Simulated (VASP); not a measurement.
# Quasiparticle energies of NaF (Villiaumite) in VASP

Wanted: how far GW moves the Kohn-Sham levels of NaF (Villiaumite). The cell is of the rock-salt type, one of the forms listed for this formula. The start is a cell from a database of measured crystal structures.

Main program and level: VASP 6.6.1; PBE; plane waves and PAW (Na_sv_GW, F_GW), in the first sound run; inputs show where later runs differ.

This is a report of a sequence of runs, with most program output left out.

## Step 1: Set-up

The structure is cubic, space group Fm-3m (No. 225). The conventional cell has a = 4.640 Å, b = 4.640 Å, c = 4.640 Å, α = 90.00°, β = 90.00°, γ = 90.00°. Na has 6 F at 2.32 Å nearest. Nearest to F lie 6 Na at 2.32 Å. Farther neighbours and most contacts between anions are not listed.

## Step 2: Ground state

The orbitals come from a self-consistent PBE run with a tight EDIFF and a narrow smearing. KPOINTS_OPT adds the bands along a path, which shows whether the mesh holds the band edges.

INCAR

```
SYSTEM = NaF
PREC = Accurate
ENCUT = 520
EDIFF = 1E-08
NELM = 100
ISMEAR = 0
SIGMA = 0.01
LREAL = .FALSE.
ALGO = Normal
GGA = PE
NBANDS = 14
LORBIT = 11
LWAVE = .TRUE.
LCHARG = .FALSE.
KPAR = 8
```

POSCAR

```
NaF
1.0
    0.0000000000      2.3200000000      2.3200000000
    2.3200000000      0.0000000000      2.3200000000
    2.3200000000      2.3200000000      0.0000000000
Na F
1 1
Direct
    0.0000000000      0.0000000000      0.0000000000
    0.5000000000      0.5000000000      0.5000000000
```

KPOINTS

```
Automatic mesh
0
Gamma
4 4 4
0 0 0
```

KPOINTS_OPT

```
Line mode
12
Line-mode
Reciprocal
  0.00000000   0.00000000   0.00000000 GAMMA
  0.50000000   0.00000000   0.50000000 X

  0.50000000   0.00000000   0.50000000 X
  0.50000000   0.25000000   0.75000000 W

  0.50000000   0.25000000   0.75000000 W
  0.37500000   0.37500000   0.75000000 K

  0.37500000   0.37500000   0.75000000 K
  0.00000000   0.00000000   0.00000000 GAMMA

  0.00000000   0.00000000   0.00000000 GAMMA
  0.50000000   0.50000000   0.50000000 L

  0.50000000   0.50000000   0.50000000 L
  0.62500000   0.25000000   0.62500000 U

  0.62500000   0.25000000   0.62500000 U
  0.50000000   0.25000000   0.75000000 W

  0.50000000   0.25000000   0.75000000 W
  0.50000000   0.50000000   0.50000000 L

  0.50000000   0.50000000   0.50000000 L
  0.37500000   0.37500000   0.75000000 K

  0.62500000   0.25000000   0.62500000 U
  0.50000000   0.00000000   0.50000000 X
```

Potentials, in the order of the species: Na_sv_GW and F_GW (PBE family, release 64).

Command:

```bash
$ mpirun -np 8 vasp_std
```

Run time: 16 s. Hardware: 8 MPI ranks of AMD EPYC 7R43, shared host; peak memory 0.86 GiB; 1.9 min of CPU time.

Numbers from this step:

```
free energy (TOTEN)               : -10.65 eV
Fermi energy                      : -1.621 eV
pressure                          : -0.9114 GPa
least gap on mesh and path        : 6.300 eV
least direct gap on mesh and path : 6.300 eV
```

The highest empty bands on the path are converged less tightly, to about 0.1 eV. The electronic bands at the labelled points (eV, zero at the valence-band top; v1 is the highest filled band, c1 the lowest empty one):

| point | v3 | v2 | v1 | c1 | c2 |
| --- | --- | --- | --- | --- | --- |
| Γ | 0.00 | 0.00 | 0.00 | 6.30 | 18.95 |
| 0.45 of the way | -0.81 | -0.19 | -0.19 | 8.36 | 15.32 |
| X | -1.27 | -0.41 | -0.41 | 13.13 | 13.31 |
| 0.45 of the way | -1.18 | -0.52 | -0.48 | 13.15 | 13.28 |
| W | -0.87 | -0.87 | -0.57 | 13.21 | 13.21 |
| 0.45 of the way | -1.00 | -0.81 | -0.47 | 13.01 | 13.20 |
| K | -1.05 | -0.83 | -0.37 | 12.82 | 13.21 |
| 0.55 of the way | -0.91 | -0.27 | -0.14 | 8.55 | 15.02 |
| Γ | 0.00 | 0.00 | 0.00 | 6.30 | 18.95 |
| 0.45 of the way | -0.78 | -0.11 | -0.11 | 7.88 | 15.49 |
| L | -1.57 | -0.25 | -0.25 | 10.77 | 12.46 |
| 0.55 of the way | -1.33 | -0.57 | -0.31 | 11.67 | 12.68 |
| U | -1.05 | -0.83 | -0.37 | 12.82 | 13.21 |
| 0.55 of the way | -1.00 | -0.81 | -0.47 | 13.01 | 13.20 |
| W | -0.87 | -0.87 | -0.57 | 13.21 | 13.21 |
| 0.45 of the way | -1.25 | -0.62 | -0.35 | 11.93 | 12.75 |
| L | -1.57 | -0.25 | -0.25 | 10.77 | 12.46 |
| 0.55 of the way | -1.33 | -0.57 | -0.31 | 11.67 | 12.68 |
| K | -1.05 | -0.83 | -0.37 | 12.82 | 13.21 |
| jump to U | -1.05 | -0.83 | -0.37 | 12.82 | 13.21 |
| 0.45 of the way | -1.20 | -0.56 | -0.39 | 13.15 | 13.24 |
| X | -1.27 | -0.41 | -0.41 | 13.13 | 13.31 |

Of the projections kept (Na, F), the largest for each band there; the rest of the weight can lie on other orbitals:

| point | v3 | v2 | v1 | c1 | c2 |
| --- | --- | --- | --- | --- | --- |
| Γ | F 0.99 | F 0.99 | F 0.99 | F 0.68 | Na 1.00 |
| X | F 0.93 | F 0.97 | F 0.97 | F 0.60 | Na 1.00 |
| W | F 0.95 | F 0.95 | F 0.99 | Na 0.50 | Na 0.50 |
| K | F 0.94 | F 0.97 | F 0.98 | Na 0.59 | F 0.56 |
| Γ | F 0.99 | F 0.99 | F 0.99 | F 0.68 | Na 1.00 |
| L | F 0.98 | F 0.98 | F 0.98 | Na 0.79 | F 0.80 |

The cell has a gap of 6.30 eV on mesh and path.

## Step 3: Empty bands, functional PBE

The next step needs empty bands that the ground-state run didn't converge, so the Hamiltonian is diagonalised exactly for NBANDS bands, in a single step. LOPTICS writes the k-derivatives of the orbitals (WAVEDER), which give the long-wavelength limit of the screening.

INCAR

```
SYSTEM = NaF
PREC = Accurate
ENCUT = 520
ISMEAR = 0
SIGMA = 0.01
LREAL = .FALSE.
GGA = PE
NBANDS = 168
ALGO = Exact
NELM = 1
LWAVE = .TRUE.
LCHARG = .FALSE.
LOPTICS = .TRUE.
NEDOS = 1000
CSHIFT = 0.1
```

POSCAR is that of step 2.

KPOINTS is that of step 2.

Command:

```bash
$ mpirun -np 8 vasp_std
```

Run time: 12 s. Hardware: 8 MPI ranks; peak memory 0.77 GiB.

The gap is read at the computed k points alone, so it is an upper bound if they miss the band edges.

A gap read on the k-mesh alone can miss the band edges.

Numbers from this step:

* gap on the k-mesh: 6.300 eV
* least direct gap on the k-mesh: 6.300 eV

WAVECAR now holds 168 bands for 16 electrons. Its independent-particle dielectric tensor has xx, yy, zz = 1.9, 1.9, 1.9 on this mesh, which isn't tested for convergence in mesh or bands and lacks local fields.

## Step 4: evGW0

This step: evGW0 on PBE; plane waves and PAW (Na_sv_GW, F_GW) (VASP 6.6.1).

The lowest NBANDSGW levels in G are updated for four passes while W stays fixed, so the result depends less on the starting levels.

INCAR

```
SYSTEM = NaF
PREC = Accurate
ENCUT = 520
ISMEAR = 0
SIGMA = 0.01
LREAL = .FALSE.
GGA = PE
NBANDS = 168
ALGO = EVGW0
NELMGW = 4
ENCUTGW = 200
NOMEGA = 64
PRECFOCK = Fast
NBANDSGW = 16
LWAVE = .FALSE.
LCHARG = .FALSE.
```

POSCAR is that of step 3.

KPOINTS is that of step 3.

Command:

```bash
$ mpirun -np 8 vasp_std
```

It took 5.5 min on 8 MPI ranks; peak memory 1.2 GiB.

This step gave:

| Item | Value |
| --- | --- |
| quasiparticle gap on the mesh | 11.38 eV |
| smallest direct quasiparticle gap on the mesh | 11.38 eV |
| gap of the starting orbitals on the mesh | 6.300 eV |

QP gap by iteration, by row:

| iteration | gap (eV) | direct gap (eV) |
| --- | --- | --- |
| 1 | 10.6 | 10.6 |
| 2 | 11.25 | 11.25 |
| 3 | 11.36 | 11.36 |
| 4 | 11.38 | 11.38 |

GW takes the gap from 6.300 to 11.382 eV. The last pass still moved it by +19 meV. The value holds for 168 bands, ENCUTGW = 200 eV and this mesh, and isn't shown to be converged in them.

## Step 5: evGW

This step: evGW on PBE; plane waves and PAW (Na_sv_GW, F_GW) (VASP 6.6.1).

The levels are updated in both G and W; wider gaps weaken the screening and open the gap further.

INCAR, as its differences from that of step 4:

```diff
@@ -8,3 +8,3 @@
 NBANDS = 168
-ALGO = EVGW0
+ALGO = EVGW
 NELMGW = 4
```

POSCAR is that of step 4.

KPOINTS is that of step 4.

Command:

```bash
$ mpirun -np 8 vasp_std
```

It took 5 min on 8 MPI ranks; peak memory 1.2 GiB; 39 min of CPU time.

This step gave:

| Quantity | Value |
| --- | --- |
| quasiparticle gap on the mesh | 12.48 eV |
| smallest direct quasiparticle gap on the mesh | 12.48 eV |

QP gap by iteration, by row:

| iteration | gap (eV) | direct gap (eV) |
| --- | --- | --- |
| 1 | 10.6 | 10.6 |
| 2 | 12.02 | 12.02 |
| 3 | 12.39 | 12.39 |
| 4 | 12.48 | 12.48 |

GW takes the gap from 6.300 to 12.479 eV. That is +1098 meV against evGW0 on PBE. The last pass still moved it by +87 meV. The value holds for 168 bands, ENCUTGW = 200 eV and this mesh, and isn't shown to be converged in them.

## Step 6: QPGW0

This step: QPGW0 on PBE; plane waves and PAW (Na_sv_GW, F_GW) (VASP 6.6.1).

Here the orbitals are updated too, by diagonalising a Hermitian self-energy in the bands up to NBANDSGW.

INCAR, as its differences from that of step 5:

```diff
@@ -8,3 +8,3 @@
 NBANDS = 168
-ALGO = EVGW
+ALGO = QPGW0
 NELMGW = 4
@@ -13,3 +13,3 @@
 PRECFOCK = Fast
-NBANDSGW = 16
+NBANDSGW = 24
 LWAVE = .FALSE.
```

POSCAR is that of step 5.

KPOINTS is that of step 5.

Command:

```bash
$ mpirun -np 8 vasp_std
```

Run time: 14 min. Hardware: 8 MPI ranks; peak memory 1.6 GiB; 1.8 h of CPU time.

Numbers from this step:

* quasiparticle gap on the mesh: 12.07 eV
* smallest direct quasiparticle gap on the mesh: 12.07 eV

QP gap by iteration, by row:

| iteration | gap (eV) | direct gap (eV) |
| --- | --- | --- |
| 1 | 10.64 | 10.64 |
| 2 | 11.5 | 11.5 |
| 3 | 11.91 | 11.91 |
| 4 | 12.07 | 12.07 |

GW takes the gap from 6.300 to 12.071 eV. That is +689 meV against evGW0 on PBE. The last pass still moved it by +165 meV. The value holds for 168 bands, ENCUTGW = 200 eV and this mesh, and isn't shown to be converged in them.

## Step 7: Orbitals for another starting point

This step: PBE; plane waves and PAW (Na_sv_GW, F_GW) (VASP 6.6.1).

A hybrid converges faster from good orbitals, so a cheap PBE run writes WAVECAR first.

INCAR

```
SYSTEM = NaF
PREC = Accurate
ENCUT = 520
EDIFF = 1E-05
NELM = 100
ISMEAR = 0
SIGMA = 0.01
LREAL = .FALSE.
ALGO = Normal
GGA = PE
NBANDS = 14
LORBIT = 11
LWAVE = .TRUE.
LCHARG = .FALSE.
KPAR = 8
```

POSCAR is that of step 6.

KPOINTS is that of step 6.

Command:

```bash
$ mpirun -np 8 vasp_std
```

Run time: 5 s. Hardware: 8 MPI ranks; peak memory 0.84 GiB; 24 s of CPU time.

This step gave:

| Property | Result |
| --- | --- |
| Fermi energy | -1.622 eV |
| pressure | -0.9321 GPa |
| gap on the k-mesh | 6.299 eV |
| least direct gap on the k-mesh | 6.299 eV |

The run ends at a pressure of -0.93 GPa.

## Step 8: Another starting point

This step: HSE06; plane waves and PAW (Na_sv_GW, F_GW) (VASP 6.6.1).

To see how much the result owes to its start, the ground state is made again with HSE06. A small SIGMA keeps every occupation at zero or full.

INCAR

```
SYSTEM = NaF
PREC = Accurate
ENCUT = 520
EDIFF = 1E-08
NELM = 100
ISMEAR = 0
SIGMA = 0.01
LREAL = .FALSE.
ALGO = Normal
LHFCALC = .TRUE.
AEXX = 0.25
GGA = PE
HFSCREEN = 0.2
LASPH = .TRUE.
NBANDS = 14
PRECFOCK = Fast
LORBIT = 11
LWAVE = .TRUE.
LCHARG = .FALSE.
KPAR = 8
```

POSCAR is that of step 7.

KPOINTS is that of step 7.

The run starts from files that an earlier step left in the folder.

Command:

```bash
$ mpirun -np 8 vasp_std
```

Wall time 61 s (8 MPI ranks); peak memory 1.5 GiB; 7.8 min of CPU time.

The k-mesh is coarse for exact exchange; levels may shift by about 0.1 eV on a finer one. The PAW data sets were made with PBE, which is usual practice but a small mismatch for other functionals.

This step gave:

* free energy (TOTEN): -12.39 eV
* Fermi energy: -3.331 eV
* gap on the k-mesh: 8.515 eV
* least direct gap on the k-mesh: 8.515 eV

## Step 9: Empty bands, functional HSE06

INCAR

```
SYSTEM = NaF
PREC = Accurate
ENCUT = 520
ISMEAR = 0
SIGMA = 0.01
LREAL = .FALSE.
LHFCALC = .TRUE.
AEXX = 0.25
GGA = PE
HFSCREEN = 0.2
LASPH = .TRUE.
NBANDS = 168
PRECFOCK = Fast
ALGO = Exact
NELM = 1
LWAVE = .TRUE.
LCHARG = .FALSE.
LOPTICS = .TRUE.
NEDOS = 1000
CSHIFT = 0.1
```

POSCAR is that of step 8.

KPOINTS is that of step 8.

The run starts from files that an earlier step left in the folder.

Command:

```bash
$ mpirun -np 8 vasp_std
```

Run time: 3.8 min. Hardware: 8 MPI ranks; peak memory 1.6 GiB.

## Step 10: G0W0

This step: G0W0 on HSE06; plane waves and PAW (Na_sv_GW, F_GW) (VASP 6.6.1).

G0W0 keeps orbitals and screening fixed and shifts each of the lowest NBANDSGW levels once.

INCAR

```
SYSTEM = NaF
PREC = Accurate
ENCUT = 520
ISMEAR = 0
SIGMA = 0.01
LREAL = .FALSE.
LHFCALC = .TRUE.
AEXX = 0.25
GGA = PE
HFSCREEN = 0.2
LASPH = .TRUE.
NBANDS = 168
PRECFOCK = Fast
ALGO = EVGW0
NELMGW = 1
ENCUTGW = 200
NOMEGA = 64
NBANDSGW = 16
LWAVE = .FALSE.
LCHARG = .FALSE.
```

POSCAR is that of step 9.

KPOINTS is that of step 9.

The WAVECAR or CHGCAR of an earlier step is read.

Command:

```bash
$ mpirun -np 8 vasp_std
```

The job ended after 92 s (8 MPI ranks; peak memory 1.9 GiB; 12 min of CPU time).

Numbers from this step:

* quasiparticle gap on the mesh: 11.59 eV
* smallest direct quasiparticle gap on the mesh: 11.59 eV
* gap of the starting orbitals on the mesh: 8.515 eV

GW takes the gap from 8.515 to 11.587 eV. That is +984 meV against the one-shot pass on PBE. The value holds for 168 bands, ENCUTGW = 200 eV and this mesh, and isn't shown to be converged in them.

## Step 11: Summary

This step: GW series: evGW0 on PBE, evGW on PBE, QPGW0 on PBE, G0W0 on HSE06; plane waves and PAW (VASP 6.6.1).

Derived from the runs above.

Cost is wall time times ranks on a shared host, with the step that makes the empty bands. GW runs:

| level | bands | ENCUTGW (eV) | NOMEGA | k mesh | starting gap (eV) | quasiparticle gap (eV) | direct gap (eV) | cost (core minutes) |
| --- | --- | --- | --- | --- | --- | --- | --- | --- |
| evGW0 on PBE | 168 | 200 | 64 | 4x4x4 | 6.3 | 11.38 | 11.38 | 45.55 |
| evGW on PBE | 168 | 200 | 64 | 4x4x4 | 6.3 | 12.48 | 12.48 | 41.81 |
| QPGW0 on PBE | 168 | 200 | 64 | 4x4x4 | 6.3 | 12.07 | 12.07 | 110.1 |
| G0W0 on HSE06 | 168 | 200 | 64 | 4x4x4 | 8.515 | 11.59 | 11.59 | 42.57 |

## Step 12: What came out

| Property | Result |
| --- | --- |
| evGW0 on PBE, 168 bands, ENCUTGW 200 eV, NOMEGA 64, mesh 4×4×4 | 6.300 → 11.382 eV |
| evGW on PBE, 168 bands, ENCUTGW 200 eV, NOMEGA 64, mesh 4×4×4 | 6.300 → 12.479 eV |
| QPGW0 on PBE, 168 bands, ENCUTGW 200 eV, NOMEGA 64, mesh 4×4×4 | 6.300 → 12.071 eV |
| G0W0 on HSE06, 168 bands, ENCUTGW 200 eV, NOMEGA 64, mesh 4×4×4 | 8.515 → 11.587 eV |

evGW0 gives a quasiparticle gap of 11.382 eV on the mesh, 5.08 eV over the PBE gap on the same mesh. On mesh and path the starting valence top lies at Γ and the conduction bottom at Γ, so the starting gap is direct. Both points lie on the GW mesh. Over the final values of the levels run here the gap spans 11.4 to 12.5 eV. In evGW0 the first pass, which is the one-shot result, gives 10.603 eV and pass 4 gives 11.382 eV; the last pass changed the gap by +19 meV, so more passes would move it further. In evGW the first pass, which is the one-shot result, gives 10.603 eV and pass 4 gives 12.479 eV; the last pass changed the gap by +87 meV, so more passes would move it further. In QPGW0 the first pass gives 10.638 eV and pass 4 gives 12.071 eV; the last pass changed the gap by +165 meV, so more passes would move it further. One-shot gaps: 10.603 eV from PBE and 11.586 eV from HSE06. The starting gaps span 2.22 eV and the one-shot gaps 0.98 eV. Bands, response cutoff and mesh weren't tested for convergence. On a mesh this coarse the value is a test of cost more than a converged gap. Not tabulated here, as repeats of values shown or as unfit to read for their mesh, reference level or band range: eps2 curves (empty bands); eps1 curves and static values (empty bands); gaps (empty bands).

## Going back to the frequency grid

One setting of the run of step 4 needs a second look, although the log doesn't warn of it: the frequency grid. NOMEGA = 64 has to cover frequencies up to 272 eV, and near 10 eV its points are 1.12 eV apart. Unless CSHIFT is set, fewer frequencies also mean a wider broadening of the response, and a wide broadening shifts the quasiparticle levels.

The cure is more frequencies, with the end of the grid's dense part (OMEGAMAX) set by hand. CSHIFT is fixed as well, or the broadening would change with every grid. After a fresh ground state and empty bands, the GW step runs with these changes:

```diff
-NOMEGA = 64
+NOMEGA = 384
+MAXMEM = 1400
+OMEGAMAX = 30
+CSHIFT = 0.2
```

MAXMEM only caps each rank's memory. Started by `mpirun -np 8 vasp_std`, it gives these band edges in OUTCAR:

```text
 k-point   1 :       0.0000    0.0000    0.0000
  band No. old QP-enery  QP-energies   sigma(KS)   T+V_ion+V_H  V^pw_x(r,r')   Z            occupation Imag(sigma)
    ...
      8      -5.2449      -5.2633     -25.7447      20.4768     -30.1699       0.8003       2.0000       0.0256
      9       6.0951       6.0951      -7.7526      13.8477      -5.0043       0.8960       0.0000      -0.0244
```

The series that tests it:

| run | NOMEGA | OMEGAMAX (eV) | CSHIFT (eV) | spacing near 10 eV (eV) | gap (eV) | wall time |
| --- | --- | --- | --- | --- | --- | --- |
| first run | 64 | default | default | 1.12 | 11.382 | 5.5 min |
| the same again | 64 | default | default | 1.12 | 11.382 | 72 s |
| test | 192 | 30 | 0.4 | 0.30 | 11.369 | 100 s |
| test | 192 | 30 | 0.2 | 0.30 | 11.356 | 82 s |
| rerun | 384 | 30 | 0.2 | 0.15 | 11.358 | 2.1 min |

Doubling the grid from 192 to 384 points moves the gap by 3 meV. Halving the broadening from 0.4 to 0.2 eV moves it by 14 meV. The rerun is thus converged in the frequency integration to about 0.02 eV. Differences are taken before rounding. The first run was on 8 MPI ranks of AMD EPYC 7R43 (Zen 3), shared host. The new runs used another build of VASP 6.6.1, on 8 MPI ranks of AMD EPYC (Zen 3) in a virtual machine, shared host.

Each of these GW runs was repeated in this way:

| run | first gap (eV) | rerun (eV) | change (eV) | NOMEGA | last doubling (eV) | wall time, on various hosts |
| --- | --- | --- | --- | --- | --- | --- |
| evGW0 on PBE (step 4) | 11.382 | 11.358 | -0.023 | 64 → 384 | +0.003 | 5.5 min (8 ranks) → 2.1 min (8 ranks) |
| evGW on PBE (step 5) | 12.479 | 12.480 | +0.001 | 64 → 384 | +0.001 | 5 min (8 ranks) → 2.2 min (8 ranks) |
| QPGW0 on PBE (step 6) | 12.071 | 12.126 | +0.055 | 64 → 384 | -0.009 | 14 min (8 ranks) → 2.7 min (8 ranks) |
| G0W0 on HSE06 (step 10) | 11.587 | 11.608 | +0.021 | 64 → 384 | +0.010 | 92 s (8 ranks) → 43 s (8 ranks) |

The gaps move by -0.023 to +0.055 eV. The reruns' values replace the first ones, but for the doubts below. Anything else that rests on VASP's first quasiparticle levels still carries the first grid's error. Convergence in the bands, the response cutoff and the k mesh is a separate matter, which this test doesn't settle.

- EvGW on PBE (step 5). The last of its 4 passes still moves the gap by 0.09 eV, so it hasn't reached self-consistency.
- QPGW0 on PBE (step 6). Iterated levels are sensitive to grid and broadening: over the finer runs of its series the gap ranges from 12.08 to 14.23 eV, so the rerun's is at least that uncertain. The last of its 4 passes still moves the gap by 0.05 eV, so it hasn't reached self-consistency.

[Lines on the potential files, build, host, timing and source positions are cut from VASP's logs without a mark.]

[Logs are printed without paths, hosts, clocks, repeated set-up lines and the standing remarks that a program may print on its own settings, such as how far it seeks lower states.]

[Hosts, paths, dates, database ids (printed as entryN), source tags and the programs' standing remarks are cut or masked in the printed files.]

[Pressures printed for these runs are not shown converged in the cutoff: they can be off by several GPa and have the wrong sign.]
